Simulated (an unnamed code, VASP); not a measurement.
## MoS2: VASP beside the unnamed code

Wanted: the spread between two codes on one cell, functional and k mesh. The cell is taken from a series of runs on this material, whose earlier steps may have relaxed, scaled, displaced or heated it; both programs get it as it stands.

Program: the unnamed code. Level of theory: plane waves, with VASP 6.6.1 beside it; G0W0 gap at r2SCAN. Results are calculated unless marked as measured.

### 1. The starting structure

The structure is hexagonal, space group P6_3/mmc (No. 194). The conventional cell has a = 3.169 Å, b = 3.169 Å, c = 12.324 Å, α = 90.00°, β = 90.00°, γ = 120.00°. Nearest to Mo lie 6 S at 2.41 Å. S has 3 Mo at 2.41 Å nearest. Farther neighbours and most contacts between anions are not listed.

Structure file:

```xyz
6
Lattice="3.1690 0.0000 0.0000 -1.5845 2.7444 0.0000 0.0000 0.0000 12.3240" Properties=species:S:1:pos:R:3 pbc="T T T"
Mo    0.0000    1.8296    3.0810
Mo    1.5845    0.9148    9.2430
S     0.0000    1.8296    7.6779
S     1.5845    0.9148    1.5159
S     0.0000    1.8296   10.8081
S     1.5845    0.9148    4.6461
```

### 2. VASP: G0W0 gap, r2SCAN

Quasiparticle shifts depend on high empty states and on the cores, so they are the hardest test of two PAW sets.

Lines of VASP's logs that name or quote its potential files are left out.

The run reads the wave functions of an earlier VASP run, which isn't shown here.

INCAR

```
SYSTEM = MoS2
PREC = Accurate
ENCUT = 370
ISMEAR = 0
SIGMA = 0.01
LREAL = .FALSE.
METAGGA = R2SCAN
LASPH = .TRUE.
NBANDS = 880
ALGO = EVGW0
NELMGW = 1
ENCUTGW = 230
NOMEGA = 64
PRECFOCK = Fast
NBANDSGW = 40
LWAVE = .FALSE.
LCHARG = .FALSE.
```

POSCAR

```
MoS2
1.0
    3.1690000000      0.0000000000      0.0000000000
   -1.5845000000      2.7444345046      0.0000000000
    0.0000000000      0.0000000000     12.3240000000
Mo S
2 4
Direct
    0.3333333333      0.6666666667      0.2500000000
    0.6666666667      0.3333333333      0.7500000000
    0.3333333333      0.6666666667      0.6230000000
    0.6666666667      0.3333333333      0.1230000000
    0.3333333333      0.6666666667      0.8770000000
    0.6666666667      0.3333333333      0.3770000000
```

KPOINTS

```
Automatic mesh
0
Gamma
6 6 2
0 0 0
```

The projector-augmented-wave data sets are Mo_sv_GW and S_GW (PBE family, release 64).

Started as:

```sh
mpirun -np 8 vasp_std
```

Numbers of over 12 decimals in the logs are rounded to 6 here.

Output:

```text
[banner, memory and clock lines left out]
running    8 mpi-ranks, on    1 nodes
 distrk:  each k-point on    8 cores,    1 groups
 distr:  one band on    1 cores,    8 groups

 POSCAR found type information on POSCAR MoS
 POSCAR found :  2 types and       6 ions
|                                                                             |
|           W    W    AA    RRRRR   N    N  II  N    N   GGGG   !!!           |
|           W    W   A  A   R    R  NN   N  II  NN   N  G    G  !!!           |
|           W    W  A    A  R    R  N N  N  II  N N  N  G       !!!           |
|           W WW W  AAAAAA  RRRRR   N  N N  II  N  N N  G  GGG   !            |
|           WW  WW  A    A  R   R   N   NN  II  N   NN  G    G                |
|           W    W  A    A  R    R  N    N  II  N    N   GGGG   !!!           |
|                                                                             |
|     For optimal performance we recommend to set                             |
|       NCORE = 2 up to number-of-cores-per-socket                            |
|     NCORE specifies how many cores store one orbital (NPAR=cpu/NCORE).      |
|     This setting can greatly improve the performance of VASP for DFT.       |
|     The default, NCORE=1 might be grossly inefficient on modern             |
|     multi-core architectures or massively parallel machines. Do your [...]  |
|     Unfortunately you need to use the default for GW and RPA                |
|     calculations (for HF NCORE is supported but not extensively tested      |
|     yet).                                                                   |
|                                                                             |

|                                                                             |
|               ----> ADVICE to this user running VASP <----                  |
|                                                                             |
|     You enforced a specific xc type in the INCAR file but a different       |
|     [... a line on the potential file left out ...]
|     I HOPE YOU KNOW WHAT YOU ARE DOING!                                     |
|                                                                             |

|                                                                             |
|           W    W    AA    RRRRR   N    N  II  N    N   GGGG   !!!           |
|           W    W   A  A   R    R  NN   N  II  NN   N  G    G  !!!           |
|           W    W  A    A  R    R  N N  N  II  N N  N  G       !!!           |
|           W WW W  AAAAAA  RRRRR   N  N N  II  N  N N  G  GGG   !            |
|           WW  WW  A    A  R   R   N   NN  II  N   NN  G    G                |
|           W    W  A    A  R    R  N    N  II  N    N   GGGG   !!!           |
|                                                                             |
|     The default for ENCUTGWSOFT is different in this version of VASP.       |
|     please manually set ENCUTGWSOFT =230 in the INCAR file.                 |
|                                                                             |

 LDA part: xc-table for (None), standard interpolation
 found WAVECAR, reading the header
 POSCAR, INCAR and KPOINTS ok, starting setup
 FFT: planning ... GRIDC
 FFT: planning ... GRID_SOFT
 FFT: planning ... GRID
 reading WAVECAR
 the WAVECAR file was read successfully
 initial charge from wavefunction

 The Fermi energy was updated, please check that it is located mid-gap
 values below the HOMO (VB) or above the LUMO (CB) will cause erroneous energies
 E-fermi :   7.8515

 calculate exact exchange contribution
 the WAVEDER file was read successfully
|                                                                             |
|           W    W    AA    RRRRR   N    N  II  N    N   GGGG   !!!           |
|           W    W   A  A   R    R  NN   N  II  NN   N  G    G  !!!           |
|           W    W  A    A  R    R  N N  N  II  N N  N  G       !!!           |
|           W WW W  AAAAAA  RRRRR   N  N N  II  N  N N  G  GGG   !            |
|           WW  WW  A    A  R   R   N   NN  II  N   NN  G    G                |
|           W    W  A    A  R    R  N    N  II  N    N   GGGG   !!!           |
|                                                                             |
|     Automatic setting of frequency mesh for GW failed. Frequency mesh       |
|     properly not suitable for determining QP energies. Consider             |
|     increasing number of kpoints.                                           |
|                                                                             |

energies w=
    0.000    0.000    0.710    0.000    1.417    0.000    2.122    0.000
    2.822    0.000    3.516    0.000    4.203    0.000    4.882    0.000
    5.552    0.000    6.213    0.000    6.865    0.000    7.508    0.000
    8.142    0.000    8.767    0.000    9.385    0.000    9.995    0.000
   10.599    0.000   11.198    0.000   11.792    0.000   12.383    0.000
   12.972    0.000   13.560    0.000   14.149    0.000   14.740    0.000
   15.334    0.000   15.932    0.000   16.538    0.000   17.152    0.000
   17.777    0.000   18.414    0.000   19.065    0.000   19.734    0.000
   20.423    0.000   21.134    0.000   21.873    0.000   22.641    0.000
   23.443    0.000   24.284    0.000   25.171    0.000   26.108    0.000
   27.104    0.000   28.166    0.000   29.306    0.000   30.535    0.000
   31.868    0.000   33.322    0.000   34.917    0.000   36.680    0.000
   38.642    0.000   40.843    0.000   43.335    0.000   46.182    0.000
   49.471    0.000   53.317    0.000   57.879    0.000   63.377    0.000
   70.135    0.000   78.638    0.000   89.655    0.000  104.479    0.000
  125.465    0.000  157.402    0.000  211.761    0.000  324.576    0.000
 responsefunction array rank=     872
 LDA part: xc-table for (None), standard interpolation

 allocating   8 responsefunctions rank=   872
 shmem allocating  64 responsefunctions rank=   872
 response function shared by NCSHMEM nodes    1
 Doing            8  frequencies on each core in blocks of           64
NQ=   1    0.0000    0.0000    0.0000,
|.........|.........|.........|.........|.........|.........|.........|.........
 performed       4182000 updates of chi_q(r,r)
 total number of BLAS operations      23331.80 Gflops
NQ=   2    0.1667   -0.0000    0.0000,
|.........|.........|.........|.........|.........|.........|.........|.........
 performed      11603000 updates of chi_q(r,r)
 total number of BLAS operations      64925.29 Gflops
NQ=   3    0.3333   -0.0000    0.0000,
|.........|.........|.........|.........|.........|.........|.........|.........
 performed      19024000 updates of chi_q(r,r)
 total number of BLAS operations     108326.98 Gflops
NQ=   4    0.5000   -0.0000    0.0000,
|.........|.........|.........|.........|.........|.........|.........|.........
 performed      24614000 updates of chi_q(r,r)
 total number of BLAS operations     140339.39 Gflops
NQ=   5    0.1667    0.1667    0.0000,
|.........|.........|.........|.........|.........|.........|.........|.........
 performed      32035000 updates of chi_q(r,r)
 total number of BLAS operations     182631.50 Gflops
NQ=   6    0.3333    0.1667    0.0000,
|.........|.........|.........|.........|.........|.........|.........|.........
 performed      40301000 updates of chi_q(r,r)
 total number of BLAS operations     230522.48 Gflops
NQ=   7    0.3333    0.3333    0.0000,
|.........|.........|.........|.........|.........|.........|.........|.........
 performed      45187000 updates of chi_q(r,r)
 total number of BLAS operations     260114.10 Gflops
NQ=   8    0.0000    0.0000    0.5000,
|.........|.........|.........|.........|.........|.........|.........|.........
 performed      49369000 updates of chi_q(r,r)
 total number of BLAS operations     283390.05 Gflops
NQ=   9    0.1667   -0.0000    0.5000,
|.........|.........|.........|.........|.........|.........|.........|.........
 performed      56790000 updates of chi_q(r,r)
 total number of BLAS operations     324488.09 Gflops
NQ=  10    0.3333   -0.0000    0.5000,
|.........|.........|.........|.........|.........|.........|.........|.........
 performed      64211000 updates of chi_q(r,r)
 total number of BLAS operations     367182.02 Gflops
NQ=  11    0.5000   -0.0000    0.5000,
|.........|.........|.........|.........|.........|.........|.........|.........
 performed      69801000 updates of chi_q(r,r)
 total number of BLAS operations     400571.15 Gflops
NQ=  12    0.1667    0.1667    0.5000,
|.........|.........|.........|.........|.........|.........|.........|.........
 performed      77222000 updates of chi_q(r,r)
 total number of BLAS operations     442863.25 Gflops
NQ=  13    0.3333    0.1667    0.5000,
|.........|.........|.........|.........|.........|.........|.........|.........
 performed      85488000 updates of chi_q(r,r)
 total number of BLAS operations     491772.56 Gflops
NQ=  14    0.3333    0.3333    0.5000,
|.........|.........|.........|.........|.........|.........|.........|.........
 performed      90374000 updates of chi_q(r,r)
 total number of BLAS operations     520957.43 Gflops
 resolving degeneracies of screened two electron integrals

 calculate QP shifts <psi_nk| G(iteration)W_0 |psi_nk>: iteration 1
 entering main loop
```

From OUTCAR (step 2):

```text
ion  position               nearest neighbor table
   1  0.333  0.667  0.250-   4 2.41   6 2.41   4 2.41   6 2.41   4 2.41   6 2.41
   2  0.667  0.333  0.750-   3 2.41   5 2.41   3 2.41   5 2.41   3 2.41   5 2.41
   3  0.333  0.667  0.623-   2 2.41   2 2.41   2 2.41
   4  0.667  0.333  0.123-   1 2.41   1 2.41   1 2.41
   5  0.333  0.667  0.877-   2 2.41   2 2.41   2 2.41
   6  0.667  0.333  0.377-   1 2.41   1 2.41   1 2.41

  LATTYP: Found a hexagonal cell.
 ALAT       =     3.1690000000
 C/A-ratio  =     3.8889239508

 Subroutine GETGRP returns: Found 24 space group operations
 (whereof 12 operations were pure point group operations)

The static configuration has the point symmetry D_3d.
 The point group associated with its full space group is D_6h.

 Found     14 irreducible k-points:

   k-points           NKPTS =     14   k-points in BZ     NKDIM =     72   number of bands    NBANDS=    880

   dimension x,y,z NGX =    20 NGY =   20 NGZ =   80
   dimension x,y,z NGXF=    40 NGYF=   40 NGZF=  160

   ENCUT  =  370.0 eV  27.19 Ry    5.21 a.u.   4.97  4.97 19.33*2*pi/ulx,y,z

   NELECT =      52.0000    total number of electrons

  energy-cutoff  :      370.00
  volume of cell :      107.18
      direct lattice vectors                 reciprocal lattice vectors
     3.169000000  0.000000000  0.000000000     0.315556958  0.182186895  0.000000000
    -1.584500000  2.744434505  0.000000000     0.000000000  0.364373789  0.000000000
     0.000000000  0.000000000 12.324000000     0.000000000  0.000000000  0.081142486

 k-points in reciprocal lattice and weights: Automatic mesh
   0.00000000  0.00000000  0.00000000       0.014
   0.16666667 -0.00000000  0.00000000       0.083
   0.33333333 -0.00000000  0.00000000       0.083
   0.50000000 -0.00000000  0.00000000       0.042
   0.16666667  0.16666667  0.00000000       0.083
   0.33333333  0.16666667  0.00000000       0.167
   0.33333333  0.33333333  0.00000000       0.028
   0.00000000  0.00000000  0.50000000       0.014
   0.16666667 -0.00000000  0.50000000       0.083
[...]
0.33333333  0.16666667  0.50000000       0.167
   0.33333333  0.33333333  0.50000000       0.028

 E-fermi :   7.8515

 QP shifts <psi_nk| G(iteration)W_0 |psi_nk>: iteration 1
 for sc-GW calculations column KS-energies equals QP-energies in previous step
 and V_xc(KS)=  KS-energies - (<T + V_ion + V_H > + <T+V_H+V_ion>^1  + <V_x>^1)
 k-point   1 :       0.0000    0.0000    0.0000
  band No.  KS-energies  QP-energies   sigma(KS)   V_xc(KS)     V^pw_x(r,r')   Z            occupation Imag(sigma)
    ...
     23       5.0847       4.8471     -16.5239     -16.2083     -17.7156       0.7529       2.0000       0.1940
     24       6.0498       5.5656     -14.6548     -14.0180     -16.2683       0.7604       2.0000       0.1927
     25       6.1808       5.9626     -15.7115     -15.4203     -16.4874       0.7494       2.0000       0.1721
     26       7.3563       7.1338     -16.6626     -16.3659     -16.9215       0.7499       2.0000       0.1112
     27       9.5937       9.8518     -15.2682     -15.6104     -10.9097       0.7541       0.0000      -0.2055
     28       9.5937       9.8518     -15.2682     -15.6104     -10.9097       0.7541       0.0000      -0.2055
     29       9.6223       9.8729     -15.1802     -15.5123     -10.8006       0.7543       0.0000      -0.2080
     30       9.6223       9.8729     -15.1802     -15.5123     -10.8006       0.7543       0.0000      -0.2080
    ...

 k-point   2 :       0.1667   -0.0000    0.0000
  band No.  KS-energies  QP-energies   sigma(KS)   V_xc(KS)     V^pw_x(r,r')   Z            occupation Imag(sigma)
    ...
     23       5.1684       4.7343     -14.6602     -14.0874     -16.3319       0.7578       2.0000       0.2113
     24       6.0848       5.6095     -14.6469     -14.0216     -16.2242       0.7601       2.0000       0.1871
     25       6.1296       5.9267     -16.0133     -15.7419     -16.8478       0.7479       2.0000       0.1754
     26       6.5626       6.3345     -16.1750     -15.8710     -16.8069       0.7505       2.0000       0.1476
     27       8.9709       9.1510     -14.9689     -15.2083     -10.8336       0.7525       0.0000      -0.1972
     28       9.3148       9.5265     -15.3540     -15.6373     -11.1978       0.7471       0.0000      -0.2108
     29       9.4022       9.6647     -15.5088     -15.8548     -10.9820       0.7587       0.0000      -0.2030
     30       9.5260       9.7415     -15.6557     -15.9450     -11.3248       0.7451       0.0000      -0.2330
    ...

 k-point   3 :       0.3333   -0.0000    0.0000
  band No.  KS-energies  QP-energies   sigma(KS)   V_xc(KS)     V^pw_x(r,r')   Z            occupation Imag(sigma)
    ...
     23       5.1727       4.7332     -14.7971     -14.2109     -16.6848       0.7497       2.0000       0.2323
     24       5.2499       4.9149     -15.5970     -15.1521     -17.1823       0.7530       2.0000       0.2142
     25       5.5027       5.2603     -15.3667     -15.0447     -16.4294       0.7526       2.0000       0.2027
     26       5.7579       5.5294     -15.7514     -15.4469     -16.7505       0.7507       2.0000       0.1905
     27       8.8571       9.1079     -15.7560     -16.0916     -11.4470       0.7475       0.0000      -0.2041
     28       8.9437       9.2414     -16.5409     -16.9421     -12.1952       0.7422       0.0000      -0.2039
     29       9.1038       9.3940     -16.6386     -17.0306     -12.2264       0.7403       0.0000      -0.2139
     30       9.5701       9.8346     -16.4174     -16.7744     -11.8203       0.7408       0.0000      -0.2510
    ...

 k-point   4 :       0.5000   -0.0000    0.0000
  band No.  KS-energies  QP-energies   sigma(KS)   V_xc(KS)     V^pw_x(r,r')   Z            occupation Imag(sigma)
    ...
     23       5.4752       5.0694     -14.8426     -14.3071     -16.4586       0.7578       2.0000       0.2008
     24       5.6790       5.2820     -15.0564     -14.5328     -16.5767       0.7583       2.0000       0.1911
     25       5.8998       5.5469     -14.6197     -14.1572     -15.6567       0.7628       2.0000       0.1733
     26       6.0259       5.7384     -15.2473     -14.8677     -16.1856       0.7576       2.0000       0.1707
     27       9.0584       9.4224     -17.7856     -18.2818     -13.1093       0.7335       0.0000      -0.2228
     28       9.1070       9.4652     -17.7758     -18.2653     -13.0713       0.7317       0.0000      -0.2270
     29       9.4605       9.7721     -17.0923     -17.5163     -12.2878       0.7350       0.0000      -0.2599
     30       9.7228      10.0339     -17.5005     -17.9255     -12.5525       0.7321       0.0000      -0.2812
    ...

[... 4 further parts left out ...]
```

### A fault in the set-up: too few frequencies

The log of VASP's run of step 2 holds a warning that should have been acted on:

```text
 -----------------------------------------------------------------------------
|                                                                             |
|           W    W    AA    RRRRR   N    N  II  N    N   GGGG   !!!           |
|           W    W   A  A   R    R  NN   N  II  NN   N  G    G  !!!           |
|           W    W  A    A  R    R  N N  N  II  N N  N  G       !!!           |
|           W WW W  AAAAAA  RRRRR   N  N N  II  N  N N  G  GGG   !            |
|           WW  WW  A    A  R   R   N   NN  II  N   NN  G    G                |
|           W    W  A    A  R    R  N    N  II  N    N   GGGG   !!!           |
|                                                                             |
|     Automatic setting of frequency mesh for GW failed. Frequency mesh       |
|     properly not suitable for determining QP energies. Consider             |
|     increasing number of kpoints.                                           |
|                                                                             |
 -----------------------------------------------------------------------------
```

With NOMEGA = 64 and the range left to VASP, the grid reaches 325 eV, and near 10 eV its points lie 0.60 eV apart. Its first step, 0.71 eV, is too large beside a starting gap of 0.99 eV. The warning suggests more k points, but the grid itself can be refined on the same mesh. Unless CSHIFT is set, fewer frequencies also mean a wider broadening of the response, and a wide broadening shifts the quasiparticle levels.

The rerun takes more frequencies, sets the end of the grid's dense part (OMEGAMAX), and fixes CSHIFT so that grid and broadening can be tested one at a time. After a fresh ground state and empty bands, the GW step runs with these changes:

```diff
-NOMEGA = 64
+NOMEGA = 384
+MAXMEM = 1400
+OMEGAMAX = 30
+CSHIFT = 0.2
```

MAXMEM only caps each rank's memory. Started by `mpirun -np 22 vasp_std`, it gives these band edges in OUTCAR:

```text
 k-point   1 :       0.0000    0.0000    0.0000
  band No.  KS-energies  QP-energies   sigma(KS)   V_xc(KS)     V^pw_x(r,r')   Z            occupation Imag(sigma)
    ...
     26       7.3563       7.1524     -16.6399     -16.3659     -16.9215       0.7441       2.0000       0.0033
    ...
 k-point   5 :       0.1667    0.1667    0.0000
  band No.  KS-energies  QP-energies   sigma(KS)   V_xc(KS)     V^pw_x(r,r')   Z            occupation Imag(sigma)
    ...
     27       8.3466       8.4902     -14.8580     -15.0490     -10.8740       0.7520       0.0000      -0.0463
```

The series that tests it:

| run | NOMEGA | OMEGAMAX (eV) | CSHIFT (eV) | spacing near 10 eV (eV) | grid warning | gap (eV) |
| --- | --- | --- | --- | --- | --- | --- |
| first run | 64 | default | default | 0.60 | yes | 1.416 |
| the same again | 64 | default | default | 0.60 | yes | 1.416 |
| test | 192 | 30 | 0.4 | 0.30 | no | 1.348 |
| test | 192 | 30 | 0.2 | 0.30 | no | 1.335 |
| rerun | 384 | 30 | 0.2 | 0.15 | no | 1.338 |

Doubling the grid from 192 to 384 points moves the gap by 3 meV, and the warning is gone. Halving the broadening from 0.4 to 0.2 eV moves it by 13 meV. So the frequency integration is now good to about 0.02 eV. The first run was on 8 MPI ranks of Intel Xeon Platinum 8488C (Sapphire Rapids), shared host. The new runs used another build of VASP 6.6.1, on 22 MPI ranks of AMD EPYC (Zen 4) in a virtual machine, shared host.

The quasiparticle gap on this mesh is 1.34 eV, not 1.42 eV: the first grid put it 0.08 eV (6 %) too high. The smallest direct gap goes from 2.20 to 2.13 eV. Anything else that rests on VASP's first quasiparticle levels still carries the first grid's error. Convergence in the bands, the response cutoff and the k mesh is a separate matter, which this test doesn't settle.

(Continued in part 2 of 2.)

[Lines on the potential files, build, host, timing and source positions are cut from VASP's logs without a mark.]

[Logs are printed without paths, hosts, clocks, repeated set-up lines and the standing remarks that a program may print on its own settings, such as how far it seeks lower states.]

[Hosts, paths, dates, database ids (printed as entryN), source tags and the programs' standing remarks are cut or masked in the printed files.]
